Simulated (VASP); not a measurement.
# H2PdO2 in VASP: a series of runs

Runs on H2PdO2. Level: PBE. Tasks: single point, relaxation of cell and atoms.

All numbers are computed with VASP 6.6.1; they aren't measurements. Logs are shortened: lines on timing, memory, paths and dates and some standing lists are left out, and cuts for length are marked.

## Step 1: The cell of the first run

The cell holds a slab with vacuum, 5 atoms: a = 3.527 Å, b = 3.527 Å, c = 32.102 Å, α = 90.00°, β = 90.00°, γ = 62.29°.

## Step 2: Single point, PBE

INCAR reads:

```
PREC = Accurate
ENCUT = 520
EDIFF = 1E-6
ISMEAR = -1
SIGMA = 0.05
LREAL = False
LASPH = True
NELM = 60
ALGO = Normal
ISIF = 2
LWAVE = False
LCHARG = True
LDIPOL = True
IDIPOL = 3
DIPOL = 0.5 0.5 0.311
GGA = PE
LELF = True
LVHAR = True
LVACPOTAV = True
NBANDS = 20
```

KPOINTS reads:

```
regular mesh
0
Gamma
  9 9 1
```

POSCAR reads:

```
H2PdO2
1.0
    3.5261227239     -0.0581595272      0.0000000000
    1.6913832236      3.0945349869      0.0000000000
    0.0000000000      0.0000000000     32.1015191792
Pd O H
1 2 2
Direct
    0.3317270420      0.3317270420      0.3112270793
    0.6590609950      0.6590609950      0.2837038212
    0.0043930890      0.0043930890      0.3387503374
    0.6544841041      0.6544841041      0.2533046183
    1.0089699799      1.0089699799      0.3691495403
```

Potentials or basis: VASP PAW PBE potentials, release 64 (Pd, O, H).

On the command line:

```sh
$ cat potpaw_PBE.64/Pd/POTCAR potpaw_PBE.64/O/POTCAR potpaw_PBE.64/H/POTCAR > POTCAR
$ mpirun -np 1 vasp_std > vasp.out
```

OUTCAR:

```text
PREC = Accurate
   ENCUT = 520
   EDIFF = 1E-6
   ISMEAR = -1
   LREAL = False
   LASPH = True
   NELM = 60
   ISIF = 2
   GGA = PE

 ion  position               nearest neighbor table
   1  0.332  0.332  0.311-   2 2.16   3 2.16   2 2.28   3 2.28   2 2.28   3 2.28
   2  0.659  0.659  0.284-   4 0.98   1 2.16   1 2.28   1 2.28
   3  0.004  0.004  0.339-   5 0.98   1 2.16   1 2.28   1 2.28
   4  0.654  0.654  0.253-   2 0.98
   5  0.009  0.009  0.369-   3 0.98

  LATTYP: Found a base centered orthorhombic cell.
 ALAT       =     3.6477049954
 B/A-ratio  =     1.6549354605
 C/A-ratio  =     8.8004702189

  Lattice vectors:

 A1 = (  -1.6913832236,  -3.0945349869,   0.0000000000)
 A2 = (   3.5261227239,  -0.0581595272,   0.0000000000)
 A3 = (   0.0000000000,   0.0000000000,  32.1015191792)

Analysis of symmetry for initial positions (statically):
=====================================================================
 Subroutine PRICEL returns:
 Original cell was already a primitive cell.

 Routine SETGRP: Setting up the symmetry group for a
 base centered orthorhombic supercell.

 Subroutine GETGRP returns: Found  4 space group operations
 (whereof  2 operations were pure point group operations)
 out of a pool of  8 trial point group operations.

The static configuration has the point symmetry C_1h.
 The point group associated with its full space group is C_2h.

Analysis of symmetry for dynamics (positions and initial velocities):
=====================================================================
 Subroutine PRICEL returns:
 Original cell was already a primitive cell.

 Routine SETGRP: Setting up the symmetry group for a
 base centered orthorhombic supercell.

 Subroutine GETGRP returns: Found  4 space group operations
 (whereof  2 operations were pure point group operations)
 out of a pool of  8 trial point group operations.

The dynamic configuration has the point symmetry C_1h.
 The point group associated with its full space group is C_2h.

 Subroutine INISYM returns: Found  4 space group operations
 (whereof  2 operations are pure point group operations),
 and found     1 'primitive' translations

----------------------------------------------------------------------------------------

                                     Primitive cell

  volume of cell :     353.4403

  direct lattice vectors                    reciprocal lattice vectors
     3.526122724 -0.058159527  0.000000000     0.281063801 -0.153621336  0.000000000
     1.691383224  3.094534987  0.000000000     0.005282389  0.320263128  0.000000000
     0.000000000  0.000000000 32.101519179     0.000000000  0.000000000  0.031151174

  length of vectors
     3.526602330  3.526602330 32.101519179     0.320306689  0.320306689  0.031151174

  position of ions in fractional coordinates (direct lattice)
     0.331727042  0.331727042  0.311227079
     0.659060995  0.659060995  0.283703821
     0.004393089  0.004393089  0.338750337
     0.654484104  0.654484104  0.253304618
     0.008969980  0.008969980  0.369149540

  ion indices of the primitive-cell ions
   primitive index   ion index
                 1           1
                 2           2
                 3           3
                 4           4
                 5           5

----------------------------------------------------------------------------------------

 KPOINTS: regular mesh

Automatic generation of k-mesh.
 Grid dimensions read from file:
 generate k-points for:    9    9    1

 Generating k-lattice:

  Cartesian coordinates                     Fractional coordinates (reciprocal lattice)
     0.031229311 -0.017069037  0.000000000     0.111111111  0.000000000  0.000000000
     0.000586932  0.035584792  0.000000000     0.000000000  0.111111111  0.000000000
     0.000000000  0.000000000  0.031151174     0.000000000  0.000000000  1.000000000

  Length of vectors
     0.035589632  0.035589632  0.031151174

  Shift w.r.t. Gamma in fractional coordinates (k-lattice)
     0.000000000  0.000000000  0.000000000

 Subroutine IBZKPT returns following result:
 ===========================================

 Found     25 irreducible k-points:

 Following reciprocal coordinates:
            Coordinates               Weight
  0.000000  0.000000  0.000000      1.000000
  0.111111  0.000000  0.000000      4.000000
  0.222222 -0.000000  0.000000      4.000000
  0.333333  0.000000  0.000000      4.000000
  0.444444 -0.000000  0.000000      4.000000
  0.111111  0.111111  0.000000      2.000000
[... 16 lines left out ...]
 -0.333333  0.333333  0.000000      2.000000
  0.444444  0.444444  0.000000      2.000000
   k-points           NKPTS =     25   k-points in BZ     NKDIM =     25   number of bands    NBANDS=     20
   number of dos      NEDOS =    301   number of ions     NIONS =      5
   total plane-waves  NPLWV = 188160
   dimension x,y,z NGX =    28 NGY =   28 NGZ =  240
   dimension x,y,z NGXF=    56 NGYF=   56 NGZF=  480
   ions per type =               1   2   2
   NGX,Y,Z   is equivalent  to a cutoff of  13.20, 13.20, 12.43 a.u.
   NGXF,Y,Z  is equivalent  to a cutoff of  26.40, 26.40, 24.86 a.u.
 SYSTEM =  unknown system
   PREC   = accura    normal or accurate (medium, high low for compatibility)
   ISTART =      0    job   : 0-new  1-cont  2-samecut
   ICHARG =      2    charge: 1-file 2-atom 10-const
   ISPIN  =      1    spin polarized calculation?
   LNONCOLLINEAR =      F non collinear calculations
   LSORBIT =      F    spin-orbit coupling
   LASPH  =      T    aspherical Exc in radial PAW
   ENCUT  =  520.0 eV  38.22 Ry    6.18 a.u.   6.56  6.56 59.69*2*pi/ulx,y,z
   NELM   =     60;   NELMIN=  2; NELMDL= -5     # of ELM steps
   EDIFF  = 0.1E-05   stopping-criterion for ELM
   LREAL  =      F    real-space projection
   EDIFFG = 0.1E-04   stopping-criterion for IOM
   NSW    =      0    number of steps for IOM
   IBRION =     -1    ionic relax: 0-MD 1-quasi-New 2-CG
   NFREE  =      0    steps in history (QN), initial steepest desc. (CG)
   ISIF   =      2    stress and relaxation
   ISYM   =      2    0-nonsym 1-usesym 2-fastsym
   POTIM  = 0.5000    time-step for ionic-motion
   TEBEG  =    0.0;   TEEND  =   0.0 temperature during run
   PSTRESS=    0.0 pullay stress
   NELECT =      24.0000    total number of electrons
   NUPDOWN=      -1.0000    fix difference up-down
   EMIN   =  10.00;   EMAX   =-10.00  energy-range for DOS
   EFERMI =   0.00;   METHOD = LEGACY
   ISMEAR =    -1;   SIGMA  =   0.05  broadening in eV -4-tet -1-fermi 0-gaus
   EFERMI_NEDOS =   21; number of points for ismear=-14 and -15
   IALGO  =     38    algorithm
   IMIX   =      4    mixing-type and parameters
     AMIX     =   0.40;   BMIX     =  1.00
     AMIX_MAG =   1.60;   BMIX_MAG =  1.00
  volume/ion in A,a.u.               =      70.69       477.03
  Fermi-wavevector in a.u.,A,eV,Ry     =   0.667892  1.262134  6.069292  0.446080
  Thomas-Fermi vector in A             =   1.742638
   LORBIT       =      0    0 simple, 1 ext, 2 COOP (PROOUT), +10 PAW based schemes
   GGA     = PE    functional components
   LHFCALC =     F    Hartree Fock is set to
   AEXX    =    0.0000 exact exchange contribution
   IVDW    =     0    specifies the selected vdW correction
   LEPSILON=     F    determine dielectric tensor
   LRPA    =     F    only Hartree local field effects (RPA)
 non-spin polarized calculation
  energy-cutoff  :      520.00
  volume of cell :      353.44
 maximum number of plane-waves:      9591
   NGX = 13   NGY = 13   NGZ =119

 dipolmoment           0.000000      0.000000     -0.000005 electrons x Angstroem

 number of electron      24.0000002 magnetization

 dipolmoment           0.000000      0.000000      0.000002 electrons x Angstroem

 Free energy of the ion-electron system (eV)
  ---------------------------------------------------
  ext. energy  EPLUGINS =         0.00000000
  ---------------------------------------------------
  free energy    TOTEN  =       -24.36725269 eV

  energy without entropy =      -24.34832993  energy(sigma->0) =      -24.35779131

 E-fermi :  -1.6619     XC(G=0):  -1.7845

 val. band max:       -1.6690561652   @ k =  -0.4444   0.2222   0.0000
 cond. band min:      -1.6536726246   @ k =  -0.1111   0.1111   0.0000
 fundamental gap:      0.0153835406
 Fermi energy:        -1.6619351151

 k-point     1 :       0.0000    0.0000    0.0000
  band No.  band energies     occupation
      1     -22.3798      2.00000
      2     -21.7848      2.00000
      3     -10.4108      2.00000
      4      -8.4017      2.00000
      5      -7.7023      2.00000
      6      -7.5663      2.00000
[... 12 lines left out ...]
     19       1.6750      0.00000
     20       1.8673      0.00000

 k-point     2 :       0.1111    0.0000    0.0000
  band No.  band energies     occupation
      1     -22.3449      2.00000
      2     -21.7966      2.00000
      3     -10.3438      2.00000
      4      -8.6705      2.00000
      5      -7.5992      2.00000
      6      -7.2249      2.00000
[... 12 lines left out ...]
     19       1.8726      0.00000
     20       2.0757      0.00000

 k-point     3 :       0.2222   -0.0000    0.0000
  band No.  band energies     occupation
      1     -22.2529      2.00000
      2     -21.8295      2.00000
      3     -10.1617      2.00000
      4      -9.0171      2.00000
      5      -7.3938      2.00000
      6      -6.6388      2.00000
[... 12 lines left out ...]
     19       2.4412      0.00000
     20       2.6883      0.00000

 k-point     4 :       0.3333    0.0000    0.0000
  band No.  band energies     occupation
      1     -22.1355      2.00000
      2     -21.8782      2.00000
      3      -9.9218      2.00000
      4      -9.2579      2.00000
      5      -7.1309      2.00000
      6      -6.6705      2.00000
[... 429 lines left out ...]
 k-point    23 :      -0.3333    0.3333    0.0000
  band No.  band energies     occupation
      1     -21.9690      2.00000
      2     -21.9541      2.00000
      3      -9.4488      2.00000
      4      -9.3951      2.00000
      5      -7.2386      2.00000
      6      -6.8716      2.00000
[... 12 lines left out ...]
     19       5.0403      0.00000
     20       5.8389      0.00000

 k-point    24 :       0.4444    0.4444    0.0000
  band No.  band energies     occupation
      1     -22.0122      2.00000
      2     -21.9267      2.00000
      3      -9.5838      2.00000
      4      -9.3982      2.00000
      5      -7.3321      2.00000
      6      -6.6286      2.00000
[... 12 lines left out ...]
     19       4.3486      0.00000
     20       4.6208      0.00000

 [... further k-points ...]

------------------------ aborting loop because EDIFF is reached ----------------------------------------

 vacuum level on the upper side and lower side of the slab       (xc-potential included)        -0.178        -0.178

  FORCE on cell =-STRESS in cart. coord.  units (eV):
  Direction    XX          YY          ZZ          XY          YZ          ZX
  --------------------------------------------------------------------------------------
  -------------------------------------------------------------------------------------
  Total       -0.1276559     -0.1434515      0.1646846      0.0138999     -0.0131012     -0.0225119
  in kB       -0.5786760     -0.6502786      0.7465304      0.0630097     -0.0593889     -0.1020483
  external PRESSURE =      -0.1608081 kB  Pullay stress =       0.0000000 kB

 VOLUME and BASIS-vectors are now :
 -----------------------------------------------------------------------------
  energy-cutoff  :      520.00
  volume of cell :      353.44
      direct lattice vectors                 reciprocal lattice vectors
     3.526122724 -0.058159527  0.000000000     0.281063801 -0.153621336  0.000000000
     1.691383224  3.094534987  0.000000000     0.005282389  0.320263128  0.000000000
     0.000000000  0.000000000 32.101519179     0.000000000  0.000000000  0.031151174

 POSITION                                       TOTAL-FORCE (eV/Angst)
 -----------------------------------------------------------------------------------
      1.73079      1.00725      9.99086        -0.000000      0.000000      0.000000
      3.43865      2.00116      9.10732         0.015348      0.008932      0.124042
      0.02292      0.01334     10.87440        -0.015348     -0.008932     -0.124042
      3.41477      1.98726      8.13146        -0.001377     -0.000801     -0.126195
      0.04680      0.02724     11.85026         0.001377      0.000801      0.126195
 -----------------------------------------------------------------------------------
    total drift:                               -0.000003     -0.000002      0.000002

  FREE ENERGIE OF THE ION-ELECTRON SYSTEM (eV)
  ---------------------------------------------------
  free  energy   TOTEN  =       -24.3672526918 eV

  energy  without entropy=      -24.3483299328  energy(sigma->0) =      -24.35779131

 vacuum level on the upper side and lower side of the slab         0.843         0.843
```

It took 3.9 min on 1 thread of Intel Xeon 6975P-C (Granite Rapids), shared host; peak memory 0.54 GiB.

What came out:

* Free energy: -24.3673 eV
* Largest force: 0.126 eV/Å
* Band gap on the k mesh: zero (band 12 reaches -1.03 eV, above the bottom of band 13 at -1.89 eV)
* Work function of the upper face: 2.50 eV
* Work function of the lower face: 2.50 eV

Forces in eV/Å, atoms in the order of the input:
```
Pd   0.000  0.000  0.000
O    0.015  0.009  0.124
O   -0.015 -0.009 -0.124
H   -0.001 -0.001 -0.126
H    0.001  0.001  0.126
```

## Step 3: Relaxation of cell and atoms, PBE

This run uses another cell than the first one, of 37.58 Å³/atom, 0.532 times its volume.

INCAR reads:

```
PREC = Accurate
ENCUT = 600
EDIFF = 1E-7
ISMEAR = -1
SIGMA = 0.05
LREAL = F
LASPH = T
NELM = 60
ALGO = Normal
ISIF = 3
LWAVE = F
LCHARG = F
LDIPOL = T
IDIPOL = 3
DIPOL = 0.5 0.5 0.500
GGA = PE
IBRION = 2
NSW = 70
EDIFFG = -0.02
```

KPOINTS reads:

```
Automatic mesh
0
Gamma
  9 9 1
```

POSCAR reads:

```
H2PdO2
1.0
    3.2885335700      0.0000000000      0.0000000000
    1.6245781700      2.8592304600      0.0000000000
    0.0000000000      0.0000000000     19.9817241100
Pd O H
1 2 2
Direct
    0.3317270400      0.3317270400      0.5000000000
    0.6634540800      0.6634540800      0.4468188700
    0.0000000000      0.0000000000      0.5531811300
    0.6634867400      0.6634867400      0.3961361000
    0.9999673500      0.9999673500      0.6038639000
```

Potentials or basis: VASP PAW PBE potentials, release 64 (Pd, O, H).

On the command line:

```sh
$ cat potpaw_PBE.64/Pd/POTCAR potpaw_PBE.64/O/POTCAR potpaw_PBE.64/H/POTCAR > POTCAR
$ mpirun -np 1 vasp_std > vasp.out
```

Run time: 21 min. Hardware: 1 thread of Intel Xeon 6975P-C (Granite Rapids), shared host; peak memory 0.43 GiB.

The run converged. Its results:

* Free energy: -24.3692 eV
* Relaxed cell: a = 3.533 Å, b = 3.533 Å, c = 18.298 Å, α = 89.72°, β = 89.72°, γ = 61.11°
* Space group after relaxing (to 0.05 Å): C2/m (No. 12)
* Energy gained by relaxing: 64.4 meV/atom
* Ionic steps: 24
* Largest force after relaxing: 0.018 eV/Å
* Band gap on the k mesh: zero (band 12 reaches -0.29 eV, above the bottom of band 13 at -1.27 eV)

Forces in eV/Å, atoms in the order of the input:
```
Pd   0.000  0.000  0.000
O   -0.003 -0.002  0.018
O    0.003  0.002 -0.018
H   -0.009 -0.005 -0.008
H    0.009  0.005  0.008
```

Step by step:
```csv
step,energy change (eV),largest force (eV/Å),pressure (GPa),volume (Å³)
1,0.0000,1.2167,1.19,187.88
2,0.5134,7.8199,3.39,195.35
3,-0.0909,0.7199,1.51,190.28
4,-0.1945,0.3906,-0.20,201.22
5,-0.2016,0.4156,-0.74,205.41
6,-0.2430,1.1200,-0.46,206.61
7,-0.2441,1.2890,-0.40,206.80
8,-0.2649,1.0260,-0.48,206.88
9,-0.2999,0.2975,-0.72,206.99
10,-0.3029,0.1942,-0.80,207.00
11,-0.3089,0.1019,-0.65,205.83
12,-0.3181,0.2596,-0.15,202.34
13,-0.3183,0.2878,-0.06,201.74
14,-0.3202,0.1774,-0.05,200.48
15,-0.3206,0.0411,-0.06,200.85
16,-0.3207,0.0342,-0.04,200.71
17,-0.3211,0.0494,0.02,200.28
18,-0.3211,0.1021,0.14,199.41
19,-0.3212,0.0797,0.08,199.78
20,-0.3213,0.0506,0.07,199.74
21,-0.3214,0.0793,0.06,199.66
22,-0.3216,0.0694,0.05,199.69
23,-0.3219,0.0405,0.02,199.77
24,-0.3219,0.0181,-0.03,199.93
```

Final structure:
```yaml
crystal:
  lattice:
    - [3.53258, -0.02198, 0.00823]
    - [1.72603, 3.08228, 0.00823]
    - [0.04810, 0.02799, 18.29805]
  atoms:
    - { symbol: Pd, position: [0.33173, 0.33173, 0.50000] }
    - { symbol: O, position: [0.66330, 0.66330, 0.45139] }
    - { symbol: O, position: [0.00015, 0.00015, 0.54861] }
    - { symbol: H, position: [0.66292, 0.66292, 0.39789] }
    - { symbol: H, position: [0.00054, 0.00054, 0.60211] }
```

Levels at points of the mesh, in eV from the Fermi level:
```
           k point  band 9  band 10  band 11  band 12  band 13  band 14  band 15  band 16
(0.00, 0.00, 0.00)   -2.20    -2.16    -1.74     0.70     0.76     0.86     1.42     2.53
```

The «fundamental gap» in VASP's log is the distance between the sampled levels on either side of the Fermi energy, which even a metal has on a finite mesh.

Follow-up:

A setting needs another look in one of the VASP runs behind these results (H2PdO2, PBE, 9×9×1 mesh). ISIF = 3 relaxes the whole cell, including the vector across the vacuum. That length has no physical value to relax to, so the relaxed volume means nothing, and if the vacuum shrinks the periodic images begin to interact. Only the in-plane vectors should relax.

So the calculation was run again with this line in the INCAR, all else as before:

```
LATTICE_CONSTRAINTS = .TRUE. .TRUE. .FALSE.
```

|  | first run | second run |
| --- | --- | --- |
| length of the vector across the vacuum (Å) | 18.298 | 19.982 |
| relaxed length of the first cell vector (Å) | 3.533 | 3.533 |
| relaxed length of the second cell vector (Å) | 3.533 | 3.533 |

The first run's third vector and volume are artefacts of the relaxation. The in-plane vectors agree to 0.002 Å, so those stand.

Both runs used VASP 6.6.1, the later one in a build with local bug fixes that don't change this comparison. The second took 36 min on one core of an Intel Xeon Platinum 8375C, on a shared host.
